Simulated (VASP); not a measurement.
# Moments of CaMn2Bi2 at several levels of theory, part 2 of 2

Aim: the magnetic moments of CaMn2Bi2 at several levels of theory. The starting structure is a computed structure from the Materials Project. The reference starts from ferromagnetic moments.

VASP 6.6.1.

Results so far: PBEsol 4.12 μB on Mn; LDA 3.92 μB on Mn; PBE 4.12 μB on Mn.

**5. Run with r2SCAN**

Level of this step: r2SCAN, spin-polarised from a ferromagnetic start; plane waves and PAW (Bi_d, Mn_pv, Ca_sv) (VASP).

r2SCAN adds the kinetic-energy density, costs more than a GGA and is run with LASPH.

Input file INCAR:

```
SYSTEM = CaMn2Bi2
PREC = Accurate
ENCUT = 400
EDIFF = 1E-06
NELM = 150
ISMEAR = 1
SIGMA = 0.1
LREAL = .FALSE.
ALGO = Normal
METAGGA = R2SCAN
LASPH = .TRUE.
NBANDS = 43
ISPIN = 2
MAGMOM = 0 0 4 4 0
LMAXMIX = 4
LORBIT = 11
LWAVE = .FALSE.
LCHARG = .FALSE.
KPAR = 4
```

Input file POSCAR:

```
CaMn2Bi2
1.0
    4.6263818529      0.0000000000      0.0000000000
   -2.3131909265      4.0065642123      0.0000000000
    0.0000000000      0.0000000000      7.7287920000
Bi Mn Ca
2 2 1
Direct
    0.3333333333      0.6666666667      0.7511910000
    0.6666666667      0.3333333333      0.2488090000
    0.3333333333      0.6666666667      0.3792650000
    0.6666666667      0.3333333333      0.6207350000
    0.0000000000      0.0000000000      0.0000000000
```

Input file KPOINTS:

```
Automatic mesh
0
Gamma
8 8 4
0 0 0
```

The projector-augmented-wave data sets are Bi_d, Mn_pv and Ca_sv (PBE family, release 64).

Launch:

```sh
> mpirun -np 4 vasp_std
```

Output:

```text
[banner, memory and clock lines left out]
running    4 mpi-ranks, on    1 nodes
[...]
[... a notice as in an earlier step ...]

 LDA part: xc-table for (None), standard interpolation
 POSCAR, INCAR and KPOINTS ok, starting setup
[...]
entering main loop
       N       E                     dE             d eps       ncg     rms          rms(c)
DAV:   1     0.611641475441E+03    0.61164E+03   -0.32260E+04  6068   0.155E+03
DAV:   2    -0.997920499969E+02   -0.71143E+03   -0.69380E+03  6040   0.490E+02
DAV:   3    -0.166358346716E+03   -0.66566E+02   -0.64705E+02  6828   0.168E+02
DAV:   4    -0.170228021592E+03   -0.38697E+01   -0.38162E+01  9618   0.376E+01
[...]
DAV:  18    -0.155392324898E+03    0.19312E-05   -0.17344E-07  3681   0.353E-03    0.111E-03
DAV:  19    -0.155392323739E+03    0.11591E-05   -0.72831E-08  3641   0.180E-03    0.177E-04
DAV:  20    -0.155392323734E+03    0.52678E-08   -0.22803E-08  3589   0.119E-03
   1 F= -.15539232E+03 E0= -.15539188E+03  d E =-.134473E-02  mag=     9.7963
```

The job ended after 7.8 min (4 MPI ranks of Intel Xeon Platinum 8488C (Sapphire Rapids), shared host; peak memory 1.6 GiB; 29 min of CPU time).

Parts of OUTCAR (step 5):

```text
  Total        0.5176357      0.5176357      0.0825618     -0.0000000      0.0000000      0.0000000
  in kB        5.7890811      5.7890811      0.9233456     -0.0000000      0.0000000      0.0000000
  external PRESSURE =       4.1671693 kB  Pullay stress =       0.0000000 kB

 POSITION                                       TOTAL-FORCE (eV/Angst)
 -----------------------------------------------------------------------------------
     -0.00000      2.67104      5.80580        -0.000000      0.000000      0.153325
      2.31319      1.33552      1.92299        -0.000000     -0.000000     -0.153325
     -0.00000      2.67104      2.93126         0.000000      0.000000     -0.080927
      2.31319      1.33552      4.79753         0.000000      0.000000      0.080927
      0.00000      0.00000      0.00000        -0.000000      0.000000      0.000000
 -----------------------------------------------------------------------------------
    total drift:                               -0.000000      0.000000      0.000000

  FREE ENERGIE OF THE ION-ELECTRON SYSTEM (eV)
  ---------------------------------------------------
  free  energy   TOTEN  =      -155.3923237338 eV

  energy  without entropy=     -155.3909790047  energy(sigma->0) =     -155.39187549

 magnetization (x)
# of ion       s       p       d       tot
------------------------------------------
    1        0.012  -0.034   0.016  -0.006
    2        0.012  -0.034   0.016  -0.006
    3        0.058   0.054   4.286   4.398
    4        0.058   0.054   4.286   4.398
    5        0.005   0.002   0.044   0.050
--------------------------------------------------
tot          0.144   0.043   8.647   8.834

[... 2 parts as in an earlier step ...]

[... 1 further part left out ...]
[key lines of the parts left out:]
E-fermi :   5.5951
```

r2SCAN: the moments inside the Mn spheres have a mean size of 4.40 μB, and the cell carries 9.80 μB, with no gap.

**6. Run with PBEsol + spin-orbit coupling**

Spin-orbit coupling is switched on in this step. This run uses a 6×6×4 mesh.

INCAR: that of step 5 with these lines changed.

```diff
@@ -9,7 +9,11 @@
 ALGO = Normal
-METAGGA = R2SCAN
+GGA = PS
+LNONCOLLINEAR = .TRUE.
+MAGMOM = 0 0 0 0 0 0 0 0 4 0 0 4 0 0 0
+NBANDS = 80
+GGA_COMPAT = .FALSE.
 LASPH = .TRUE.
-NBANDS = 43
-ISPIN = 2
-MAGMOM = 0 0 4 4 0
+LSORBIT = .TRUE.
+LORBMOM = .TRUE.
+ISYM = -1
 LMAXMIX = 4
```

POSCAR is that of step 5.

Input file KPOINTS:

```
Automatic mesh
0
Gamma
6 6 4
0 0 0
```

Launch:

```sh
> mpirun -np 4 vasp_ncl
```

Output:

```text
[banner, memory and clock lines left out]
running    4 mpi-ranks, on    1 nodes
[...]
[... a notice as in an earlier step ...]

 LDA part: xc-table for (Slater+PW92), standard interpolation
 POSCAR, INCAR and KPOINTS ok, starting setup
[...]
entering main loop
       N       E                     dE             d eps       ncg     rms          rms(c)
DAV:   1     0.779744473054E+03    0.77974E+03   -0.30955E+04 23400   0.162E+03
DAV:   2     0.578456425753E+02   -0.72190E+03   -0.70470E+03 23040   0.525E+02
DAV:   3    -0.273399156675E+02   -0.85186E+02   -0.81786E+02 29568   0.195E+02
DAV:   4    -0.328851657515E+02   -0.55453E+01   -0.54529E+01 30600   0.476E+01
[...]
DAV:  27    -0.309820535743E+02    0.15622E-05   -0.67085E-05 24040   0.389E-02    0.320E-03
DAV:  28    -0.309820525124E+02    0.10618E-05   -0.29678E-05 24024   0.261E-02    0.276E-03
DAV:  29    -0.309820521382E+02    0.37425E-06   -0.87815E-06 23816   0.139E-02
   1 F= -.30982052E+02 E0= -.30983251E+02  d E =0.359743E-02  mag=    -0.0004     0.0001     9.0622
```

Run time: 23 min. Hardware: 4 MPI ranks; peak memory 6 GiB.

From OUTCAR (step 6):

```text
  Total       -2.5849945     -2.5850067     -2.3861281     -0.0000942     -0.0000499     -0.0000277
  in kB      -28.9097945    -28.9099312    -26.6857326     -0.0010536     -0.0005582     -0.0003100
  external PRESSURE =     -28.1684861 kB  Pullay stress =       0.0000000 kB

 POSITION                                       TOTAL-FORCE (eV/Angst)
 -----------------------------------------------------------------------------------
     -0.00000      2.67104      5.80580        -0.000006      0.000014     -0.128777
      2.31319      1.33552      1.92299        -0.000005      0.000011      0.128781
     -0.00000      2.67104      2.93126         0.000006     -0.000015      0.051219
      2.31319      1.33552      4.79753         0.000012     -0.000017     -0.051211
      0.00000      0.00000      0.00000        -0.000006      0.000006     -0.000012
 -----------------------------------------------------------------------------------
    total drift:                                0.000001      0.000012      0.000026

  FREE ENERGIE OF THE ION-ELECTRON SYSTEM (eV)
  ---------------------------------------------------
  free  energy   TOTEN  =       -30.9820521382 eV

  energy  without entropy=      -30.9856495636  energy(sigma->0) =      -30.98325128

 magnetization (x)
# of ion       s       p       d       tot
------------------------------------------
    1       -0.000   0.000  -0.000   0.000
    2       -0.000   0.000  -0.000   0.000
    3       -0.000  -0.000  -0.002  -0.002
    4        0.000   0.000   0.001   0.001
    5       -0.000  -0.000  -0.000  -0.000
--------------------------------------------------
tot         -0.000   0.000  -0.000  -0.000

 magnetization (y)
# of ion       s       p       d       tot
------------------------------------------
    1        0.000  -0.000  -0.000  -0.000
    2       -0.000   0.000   0.000   0.000
    3        0.000   0.000   0.002   0.002
    4       -0.000  -0.000  -0.002  -0.002
    5       -0.000  -0.000  -0.000  -0.000
--------------------------------------------------
tot         -0.000   0.000   0.000   0.000

 magnetization (z)
# of ion       s       p       d       tot
------------------------------------------
    1        0.007  -0.042   0.014  -0.021
    2        0.007  -0.042   0.014  -0.021
    3        0.048   0.042   4.001   4.091
    4        0.048   0.042   4.001   4.091
    5        0.005   0.000   0.038   0.043
--------------------------------------------------
tot          0.114  -0.000   8.068   8.182

[... 1 part as in an earlier step ...]

[... 2 further parts left out ...]
[key lines of the parts left out:]
E-fermi :   5.0881
```

PBEsol + spin-orbit coupling: the moments inside the Mn spheres have a mean size of 4.09 μB, and the cell carries 9.06 μB, with no gap.

**7. Run with HSE06**

HSE06 mixes in a quarter of exact exchange at short range, at far higher cost; in semiconductors this cures much of the gap error, while metals seldom gain. This run uses a 5×5×3 mesh. Its starting orbitals come from a semilocal run on the same mesh, not shown.

Input file INCAR:

```
SYSTEM = CaMn2Bi2
PREC = Accurate
ENCUT = 400
EDIFF = 1E-06
NELM = 150
ISMEAR = 1
SIGMA = 0.1
LREAL = .FALSE.
ALGO = Normal
LHFCALC = .TRUE.
AEXX = 0.25
GGA = PE
HFSCREEN = 0.2
LASPH = .TRUE.
NBANDS = 43
ISPIN = 2
MAGMOM = 0 0 4 4 0
LMAXMIX = 4
PRECFOCK = Fast
LORBIT = 11
LWAVE = .FALSE.
LCHARG = .FALSE.
KPAR = 4
```

POSCAR is that of step 6.

Input file KPOINTS:

```
Automatic mesh
0
Gamma
5 5 3
0 0 0
```

Launch:

```sh
> mpirun -np 4 vasp_std
```

Output:

```text
[banner, memory and clock lines left out]
running    4 mpi-ranks, on    1 nodes
[...]
LDA part: xc-table for (Slater+PW92), standard interpolation
 found WAVECAR, reading the header
 POSCAR, INCAR and KPOINTS ok, starting setup
[...]
reading WAVECAR
 the WAVECAR file was read successfully
 initial charge from wavefunction
 entering main loop
       N       E                     dE             d eps       ncg     rms          rms(c)
DAV:   1    -0.390061076686E+02   -0.39006E+02   -0.28879E+00  2523   0.139E+01    0.534E+00
DAV:   2    -0.392137372429E+02   -0.20763E+00   -0.95454E-01  2634   0.614E+00    0.383E+00
DAV:   3    -0.392231571524E+02   -0.94199E-02   -0.16185E-01  2714   0.240E+00    0.200E+00
DAV:   4    -0.392249448035E+02   -0.17877E-02   -0.21632E-02  3068   0.796E-01    0.104E+00
DAV:   5    -0.392253772488E+02   -0.43245E-03   -0.43121E-03  2758   0.377E-01    0.583E-01
DAV:   6    -0.392257352524E+02   -0.35800E-03   -0.11019E-03  2826   0.175E-01    0.342E-01
DAV:   7    -0.392258258392E+02   -0.90587E-04   -0.28512E-04  2595   0.974E-02    0.205E-01
DAV:   8    -0.392258942955E+02   -0.68456E-04   -0.93227E-05  2550   0.507E-02    0.117E-01
```

The job ended after 36 min (4 MPI ranks).

The run was stopped at its time limit.

**8. Run with PBEsol from an antiferromagnetic start**

Input file INCAR:

```
SYSTEM = CaMn2Bi2
PREC = Accurate
ENCUT = 400
EDIFF = 1E-06
NELM = 150
ISMEAR = 1
SIGMA = 0.1
LREAL = .FALSE.
ALGO = Normal
GGA = PS
NBANDS = 43
ISPIN = 2
MAGMOM = 0 0 4 -4 0
LMAXMIX = 4
LORBIT = 11
LWAVE = .FALSE.
LCHARG = .FALSE.
KPAR = 4
```

POSCAR is that of step 7.

Input file KPOINTS:

```
Automatic mesh
0
Gamma
8 8 4
0 0 0
```

Launch:

```sh
> mpirun -np 4 vasp_std
```

Output:

```text
[... set-up lines as in an earlier step ...]
 entering main loop
       N       E                     dE             d eps       ncg     rms          rms(c)
DAV:   1     0.720222839446E+03    0.72022E+03   -0.31267E+04  6076   0.150E+03
DAV:   2     0.349692357743E+02   -0.68525E+03   -0.66751E+03  6037   0.474E+02
DAV:   3    -0.288389626357E+02   -0.63808E+02   -0.62150E+02  7011   0.162E+02
DAV:   4    -0.322382917751E+02   -0.33993E+01   -0.33457E+01  8960   0.360E+01
[...]
DAV:  15    -0.299487609318E+02   -0.14342E-04   -0.30359E-05  8845   0.405E-02    0.161E-02
DAV:  16    -0.299487629220E+02   -0.19902E-05   -0.56263E-06  6441   0.161E-02    0.394E-03
DAV:  17    -0.299487627466E+02    0.17540E-06   -0.83036E-07  3810   0.541E-03
   1 F= -.29948763E+02 E0= -.29949469E+02  d E =0.211983E-02  mag=     0.0000
```

Wall time 2.3 min (4 MPI ranks); peak memory 1.6 GiB.

From OUTCAR (step 8):

```text
  Total       -2.7707204     -2.7707204     -4.7257352      0.0000000      0.0000000      0.0000000
  in kB      -30.9868969    -30.9868969    -52.8511891      0.0000000      0.0000000      0.0000000
  external PRESSURE =     -38.2749943 kB  Pullay stress =       0.0000000 kB

 POSITION                                       TOTAL-FORCE (eV/Angst)
 -----------------------------------------------------------------------------------
     -0.00000      2.67104      5.80580        -0.000000      0.000000     -0.483121
      2.31319      1.33552      1.92299         0.000000     -0.000000      0.483121
     -0.00000      2.67104      2.93126         0.000000      0.000000      0.390416
      2.31319      1.33552      4.79753         0.000000      0.000000     -0.390416
      0.00000      0.00000      0.00000         0.000000      0.000000     -0.000000
 -----------------------------------------------------------------------------------
    total drift:                               -0.000000      0.000000      0.000000

  FREE ENERGIE OF THE ION-ELECTRON SYSTEM (eV)
  ---------------------------------------------------
  free  energy   TOTEN  =       -29.9487627466 eV

  energy  without entropy=      -29.9508825726  energy(sigma->0) =      -29.94946936

 magnetization (x)
# of ion       s       p       d       tot
------------------------------------------
    1       -0.003   0.012  -0.009   0.001
    2        0.003  -0.012   0.009  -0.001
    3        0.052   0.048   3.940   4.040
    4       -0.052  -0.048  -3.940  -4.040
    5        0.000   0.000   0.000   0.000
--------------------------------------------------
tot         -0.000   0.000   0.000  -0.000

[... 2 parts as in an earlier step ...]

[... 1 further part left out ...]
[key lines of the parts left out:]
E-fermi :   5.2789
```

PBEsol from an antiferromagnetic start: the moments inside the Mn spheres have a mean size of 4.04 μB, and the cell carries 0.00 μB, with a gap of 0.08 eV on the mesh. Against the ferromagnetic start the energy is -99.4 meV an atom.

**9. The runs compared**

```csv
run,ended,mean size of the moment on Mn (μB),cell (μB),gap on the mesh (eV),core minutes
PBEsol,converged,4.12,9.2,none,8.47
LDA,converged,3.92,8.68,none,8.21
PBE,converged,4.12,9.2,none,8.54
r2SCAN,converged,4.4,9.8,none,31.2
PBEsol + spin-orbit coupling,converged,4.09,9.06,none,91.3
HSE06,cut off by time,-,-,-,145.0
PBEsol from an antiferromagnetic start,converged,4.04,0.0,0.08,9.14
```

Core minutes are wall time times ranks of the run shown, on a shared host.

**10. What came out**

```
mean size of the moment on Mn, PBEsol                                 : 4.12 μB
mean size of the moment on Mn, LDA                                    : 3.92 μB
mean size of the moment on Mn, PBE                                    : 4.12 μB
mean size of the moment on Mn, r2SCAN                                 : 4.40 μB
mean size of the moment on Mn, PBEsol + spin-orbit coupling           : 4.09 μB
mean size of the moment on Mn, PBEsol from an antiferromagnetic start : 4.04 μB
```

**Reading.** From the same magnetic start, the Mn moment of CaMn2Bi2 lies between 3.92 μB (LDA) and 4.40 μB (r2SCAN). With PBEsol the antiferromagnetic start ends lower, by 99.4 meV an atom. LASPH is on in some of these runs and off in others, which adds a little to the differences. Not all runs use one mesh, which bears on small differences. Orbital moments aren't included. Experiment finds antiferromagnetic order in this phase at low temperature (arxiv:1907.07203), which need not be an order tried here. Moments are counted inside the PAW spheres, so the part between the atoms is missing from them. The magnetic order was set by hand and not searched for; longer or canted orders weren't tried. The orders are compared on one fixed geometry, and relaxing each could change the distance or its sign. No result to use came from HSE06. Further runs on this material are not shown.

[Lines on the potential files, build, host, timing and source positions are cut from VASP's logs without a mark.]

[Logs are printed without paths, hosts, clocks, repeated set-up lines and the standing remarks that a program may print on its own settings, such as how far it seeks lower states.]

[Hosts, paths, dates, database ids (printed as entryN), source tags and the programs' standing remarks are cut or masked in the printed files.]
